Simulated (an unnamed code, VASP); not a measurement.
# WS2: VASP beside the unnamed code, part 2 of 2

Aim: how closely do two programs agree when they are given the same cell, functional and k mesh? The cell is taken from a series of runs on this material, whose earlier steps may have relaxed, scaled, displaced or heated it; both programs get it as it stands. Other levels of theory on this material are compared in a session of their own.

VASP 6.6.1 and the unnamed code.

So far: Starting point; VASP: zone-centre phonons, PBEsol.

## Step 3: unnamed code: zone-centre phonons, PBEsol

Level of this step: the unnamed code beside VASP: Kohn-Sham DFT, plane waves, PBEsol (unnamed code).

The unnamed code runs on its PAW soft_1 files.

The same cell, functional and mesh now go to the unnamed code, which takes its cutoff from its data sets.

input.yaml reads:

```yaml
crystal:
  lattice:
    - [3.051471304, 0.0, 0.0]
    - [-1.525735652, 2.6426516682, 0.0]
    - [0.0, 0.0, 30.0]
  atoms:
    - { symbol: W, position: [0.3333333333, 0.6666666667, 0.3333333333] }
    - { symbol: S, position: [0.6666666667, 0.3333333333, 0.3867564851] }
    - { symbol: S, position: [0.6666666667, 0.3333333333, 0.2799101816] }
  periodic: [true, true, false]
kpoints:
  mp_grid: { grid: [12, 12, 1] }
hamiltonian:
  xc: pbesol
  pseudopotentials: { kind: paw, paw: { folder: soft_1 }, xc_functional: pbe }
scf:
  occupations: { method: fixed }
output:
  eigenvalues: true
phonons:
  method: dfpt
```

Launch:

```sh
$ dft run input.yaml --threads 4 --pin off --max-ram 16384MiB --backend cpu --events-out ev --progress --plain --runs-dir out
```

Numbers of over 12 decimals in the logs are rounded to 6 here.

The program printed:

```text
Engine: dft, aarch64-unknown-linux-gnu
Pseudopotentials: kind: paw
Pseudopotential: W, paw, valence charge 14, recommended cutoff 420 eV (normal), soft_1/W.paw
Pseudopotential: S, paw, valence charge 6, recommended cutoff 420 eV (normal), soft_1/S.paw
Functional definition: PBEsol
  exchange = pbesol_x
  correlation = pbesol_c
Crystal: 3 atoms, lattice volume = 241.919 Å³
Basis set: ecut = 420 eV, 4709 PW (Γ), exchange–correlation on 48×48×432 points (8 copies of the dense FFT grid, shifted against one another)
Bands: 17, of which v1, the nominal top of the filled ones, is band 13 counted from 1 (12 counted from 0)
Symmetry: 12 space group operations
k-points: 43 of 144 (irreducible under 2 space group operations, time reversal used)
Non-local potential: W, projectors of the file, l = 0: 3, l = 1: 2, l = 2: 2, l = 3: 1
Non-local potential: S, projectors of the file, l = 0: 2, l = 1: 2, l = 2: 1
PAW form: soft (Blöchl's): semilocal exchange-correlation on the pseudo side does not see the compensation charge
PAW frozen core: W, regenerated for the run's functional, and the local potential with it (the file was generated under x = pbe(κ = 0.804, μ = 0.219515), c = pbe(β = 0.066725))
PAW frozen core: S, regenerated for the run's functional, and the local potential with it (the file was generated under x = pbe(κ = 0.804, μ = 0.219515), c = pbe(β = 0.066725))
PAW one-centre angular grid: W, 590 points (default); XC on 64 Gauss nodes
PAW one-centre angular grid: S, 110 points (default); XC on 64 Gauss nodes
Initial density: superposition of atomic densities (neutral atoms: chi_scale 0, normalization atom)
Initial wavefunctions: pseudopotential atomic-orbital guess
Functional: x = pbesol(κ = 0.804, μ = 0.123457), c = pbesol(β = 0.046)
SCF iter   1: F=—  HF=-12030.450729 eV  |F-HF|=—  |Δ(HF+E_count)|=         —  Δρ=2.04e-2  dr2=1.42e0  ethr=3.10e-3  ⟨swp⟩=7.5  Hψ=5385  notcnv=0  defer=73
preconditioner: auto → none  [insulator: Δε(μ)=2.006 eV  Ē_g=9.331 eV  n_scr=16 (ndim 8)  ℏωp=10.1 eV  f_vac=0.757  ε∞_Penn≈2.2]
SCF iter   2: F=—  HF=-12030.075541 eV  |F-HF|=—  |Δ(HF+E_count)|=   3.75e-1  Δρ=1.00e-2  dr2=5.77e-1  ethr=3.10e-3  ⟨swp⟩=5.0  Hψ=2499  notcnv=0  defer=69
SCF iter   3: F=—  HF=-12030.094780 eV  |F-HF|=—  |Δ(HF+E_count)|=   1.92e-2  Δρ=9.49e-3  dr2=7.52e-1  ethr=2.22e-3  ⟨swp⟩=5.4  Hψ=1835  notcnv=0  defer=75
SCF iter   4: F=—  HF=-12029.973891 eV  |F-HF|=—  |Δ(HF+E_count)|=   1.21e-1  Δρ=3.63e-3  dr2=2.59e-2  ethr=2.22e-3  ⟨swp⟩=3.2  Hψ=1401  notcnv=0  defer=79
SCF iter   5: F=—  HF=-12029.975734 eV  |F-HF|=—  |Δ(HF+E_count)|=   1.84e-3  Δρ=8.58e-4  dr2=7.14e-3  ethr=9.96e-5  ⟨swp⟩=4.1  Hψ=1786  notcnv=0  defer=86
SCF iter   6: F=—  HF=-12029.974677 eV  |F-HF|=—  |Δ(HF+E_count)|=   1.06e-3  Δρ=2.74e-4  dr2=5.99e-4  ethr=2.75e-5  ⟨swp⟩=3.5  Hψ=1393  notcnv=0  defer=86
SCF iter   7: F=—  HF=-12029.974597 eV  |F-HF|=—  |Δ(HF+E_count)|=   8.00e-5  Δρ=5.19e-5  dr2=2.24e-5  ethr=2.30e-6  ⟨swp⟩=3.5  Hψ=1613  notcnv=0  defer=86
SCF iter   8: F=—  HF=-12029.974593 eV  |F-HF|=—  |Δ(HF+E_count)|=   3.40e-6  Δρ=2.20e-5  dr2=1.31e-6  ethr=8.63e-8  ⟨swp⟩=3.7  Hψ=1658  notcnv=0  defer=86
SCF iter   9: F=—  HF=-12029.974673 eV  |F-HF|=—  |Δ(HF+E_count)|=   7.96e-5  Δρ=4.08e-6  dr2=1.13e-7  ethr=5.05e-9  ⟨swp⟩=3.6  Hψ=1654  notcnv=0  defer=86
SCF iter  10: F=—  HF=-12029.974673 eV  |F-HF|=—  |Δ(HF+E_count)|=   1.23e-8  Δρ=1.43e-6  dr2=1.03e-8  ethr=4.36e-10  ⟨swp⟩=3.2  Hψ=1539  notcnv=0  defer=86
SCF iter  11: F=—  HF=-12029.974673 eV  |F-HF|=—  |Δ(HF+E_count)|=   1.63e-9  Δρ=3.02e-7  dr2=2.55e-10  ethr=3.97e-11  ⟨swp⟩=3.6  Hψ=1618  notcnv=0  defer=86
SCF iter  12: F=-12029.974673 eV  HF=-12029.974673 eV  |F-HF|=2.36e-11  |Δ(HF+E_count)|=  6.55e-11  Δρ=1.17e-7  dr2=8.97e-11  ethr=1.00e-12  ⟨swp⟩=22.5  Hψ=9732  notcnv=0
SCF 1 converged in 12 iterations: F = -12029.974673 eV  dr2 = 8.97e-11
  greatest PAW one-centre occupation: 0.999 electrons in one spin orbital (limit 2), on the W atom at site 0 (counted from 0), in its partial waves of l = 0
DFPT response loops at Γ: preconditioner auto → none (the input reference at scf.mixing.eps_inf says where Resta's filter doesn't serve); β = 0.50; Broyden in place of MSR1
SCF converged after 12 iterations
Free energy (F): -12029.974673 eV
Harris-Foulkes:  -12029.974673 eV  (|F-HF|=2.36e-11)
Internal energy: -12029.974673 eV  (E = F + TS)
E sigma→0 (E₀):  -12029.974673 eV
Fermi energy:    -5.619065 eV
--- Per-component energies (eV) ---
  E_band       = -621.254382
  E_kinetic    = 638.620973
  E_local      = -47373.900010  (includes V_loc(G=0)·N_el)
  E_nonlocal   = 47.007805
  E_hartree    = 23325.045692
  E_xc         = -444.160961
  E_vxc        = -399.189928  (∫ρ·V_xc dr)
  E_paw        = -9635.976256  (= ΣΔE_a)
  E_vpaw       = -183.883856  (= ΣTr[D̂ρ^β])
  E_aug_tail   = 0.000151  (compensation charges beyond the density's cutoff)
  E_ewald      = 21413.042176
  E_core_change = 0.345757  (= ΣΔE_core)
  E_smearing   = -0.000000  (= −TS)
  E_closure    = -0.000000  (closes the sum)
  Σ components = -12029.974673   (vs F -12029.974673, Δ=0.00e0)
--- Band table (eV; the first three rows and the last of 43) ---
  k-point 0: bands = [... 9 lower, -8.1880, -6.8871, -6.8871, -6.1879, -2.3703, -2.3703, -2.3079, -2.3079]
  k-point 1: bands = [... 9 lower, -8.1183, -7.1022, -6.8701, -6.1958, -2.7045, -2.4985, -2.4304, -2.1357]
  k-point 2: bands = [... 9 lower, -7.7474, -7.5949, -7.0575, -6.3340, -3.3356, -2.6827, -2.5221, -1.6231]
  k-point 42: bands = [... 9 lower, -9.4811, -9.0958, -7.7219, -6.2206, -3.1400, -2.2958, -1.5976, -0.0971]
--- Phonons (Γ-DFPT): 4 representative perturbations + reference, on 43 of 144 k-points (Σ response iterations 18) ---
  k mesh reduced under 2 symmetry operations, with k and −k counted as one. Each operation leaves every solved perturbation unchanged. A smaller set is not used because it would not reduce the number of displacements times k-points to solve
  ASR residual: 2.317e-4 → 0.000e0 eV/Å²; symmetrization residual: 8.599e-6 eV/Å²
  ASR residual per site (eV/Å²): 2.32e-4 1.84e-4 1.84e-4
  Γ frequencies (cm⁻¹): 0.00 0.00 0.00 300.59 300.59 364.41 364.41 421.16 450.52
  non-analytic LO–TO correction: not included (Born effective charges unavailable; polar crystals: no LO–TO splitting at Γ)
```

It took 28 s on 4 threads of Arm Neoverse V2, shared host; peak memory 0.98 GiB.

## Step 4: Side by side

Known differences besides the potentials themselves: fixed occupations in the unnamed code, narrow Gaussian smearing in VASP; the unnamed code cuts the interaction across the vacuum, VASP repeats the sheet with a dipole correction (LDIPOL); the data sets hold 26 valence electrons in the unnamed code (on its PAW soft_1 files) and 18 in VASP; the cutoff is 420 eV in the unnamed code and 600 eV in VASP; the unnamed code makes its cores anew for this functional, VASP keeps those of its PBE data sets. Total energies have different zeros and are not compared.

Compared:

| quantity | unnamed code | VASP | difference |
| --- | --- | --- | --- |
| frequency 9 of the sorted lists (cm⁻¹) | 450.5 | 483.4 | -32.9 |

That frequency is where the two lists differ most. Here are all the zone-centre modes by rising frequency (cm⁻¹; imaginary ones negative). Three are rigid translations and should lie at zero:

| program | modes |
| --- | --- |
| unnamed code | 0.0, 0.0, 0.0, 300.6, 300.6, 364.4, 364.4, 421.2, 450.5 |
| VASP | -30.0, 0.0, 0.0, 303.1, 303.1, 367.0, 367.0, 427.0, 483.4 |

Not compared: the zone-centre modes one by one (VASP has an acoustic mode far from zero). Where the cell holds vacuum, a pressure given here is an average over it and none of the material.

## Step 5: Results

| Property | Result |
| --- | --- |
| difference in frequency 9 of the sorted lists (zone-centre phonons, PBEsol) | -33 cm⁻¹ |

**Reading.** The difference in frequency 9 of the sorted lists is -33 cm⁻¹ (zone-centre phonons, PBEsol). The data sets hold unlike numbers of valence electrons (26 in the unnamed code and 18 in VASP), so part of the differences may come from the potentials. What causes the difference of the zone-centre phonons, PBEsol pair stays open here. 5 further pairs of this series are not shown here. How closely two codes agree says nothing of how well the functional describes the real material.

## Going back: the dipole correction in a response run

The run discussed here is shown in an earlier part, not in this one.

The input of VASP's phonon run of WS2 at PBEsol with 80.64 Å³ of cell an atom combines linear response (IBRION = 8) with the dipole correction (LDIPOL). VASP doesn't warn of that, but in this version the combination can spoil the modes that move atoms along the normal. The modes show it: a free slab can be moved in any direction at no cost, so three of them must be zero, yet only two lie within 10 cm⁻¹ of zero.

The rerun leaves the dipole correction out. Changes to INCAR:

```diff
-LDIPOL = .TRUE.
-IDIPOL = 3
-DIPOL = 0.5 0.5 0.333
-LVHAR = .TRUE.
-KPAR = 2
+KPAR = 4
```

KPAR shares the k points among the ranks. The runs side by side:

| run | LDIPOL |
| --- | --- |
| first run | on |
| rerun | off |
| finite displacements | on |

The modes in cm⁻¹, with imaginary ones negative and each column sorted, so that a row need not be the same vibration throughout:

| no. | first run | rerun | finite displacements | unnamed code, unchanged |
| --- | --- | --- | --- | --- |
| 1 | -30.0 | 0.0 | 0.0 | 0.0 |
| 2 | 0.0 | 0.0 | 0.0 | 0.0 |
| 3 | 0.0 | 0.0 | 0.0 | 0.0 |
| 4 | 303.1 | 303.1 | 303.0 | 300.6 |
| 5 | 303.1 | 303.1 | 303.0 | 300.6 |
| 6 | 367.0 | 367.0 | 366.9 | 364.4 |
| 7 | 367.0 | 367.0 | 366.9 | 364.4 |
| 8 | 427.0 | 426.4 | 426.3 | 421.2 |
| 9 | 483.4 | 453.6 | 453.2 | 450.5 |

Finite displacements (IBRION = 6) are an independent check, and do work with the dipole correction. Row by row, the rerun and that check differ by at most 0.5 cm⁻¹. Differences are taken before rounding. The first run was on 2 MPI ranks of Intel Xeon 6975P-C (Granite Rapids), shared host. The new runs used another build of VASP 6.6.1, on 4 MPI ranks of AMD EPYC (Zen 3) in a virtual machine, shared host.

Row by row, the first run and the rerun differ most at no. 1 (-30.0 against 0.0 cm⁻¹) and no. 9 (483.4 against 453.6 cm⁻¹). Row by row, the rerun and the unnamed code differ by at most 5.3 cm⁻¹. These values supersede the first ones. Other numbers and conclusions above still rest on the first settings, and may be off too.

[Lines on the potential files, build, host, timing and source positions are cut from VASP's logs without a mark.]

[Logs are printed without paths, hosts, clocks, repeated set-up lines and the standing remarks that a program may print on its own settings, such as how far it seeks lower states.]

[Hosts, paths, dates, database ids (printed as entryN), source tags and the programs' standing remarks are cut or masked in the printed files.]

[VASP runs that did not converge can be left out without a line of their own.]
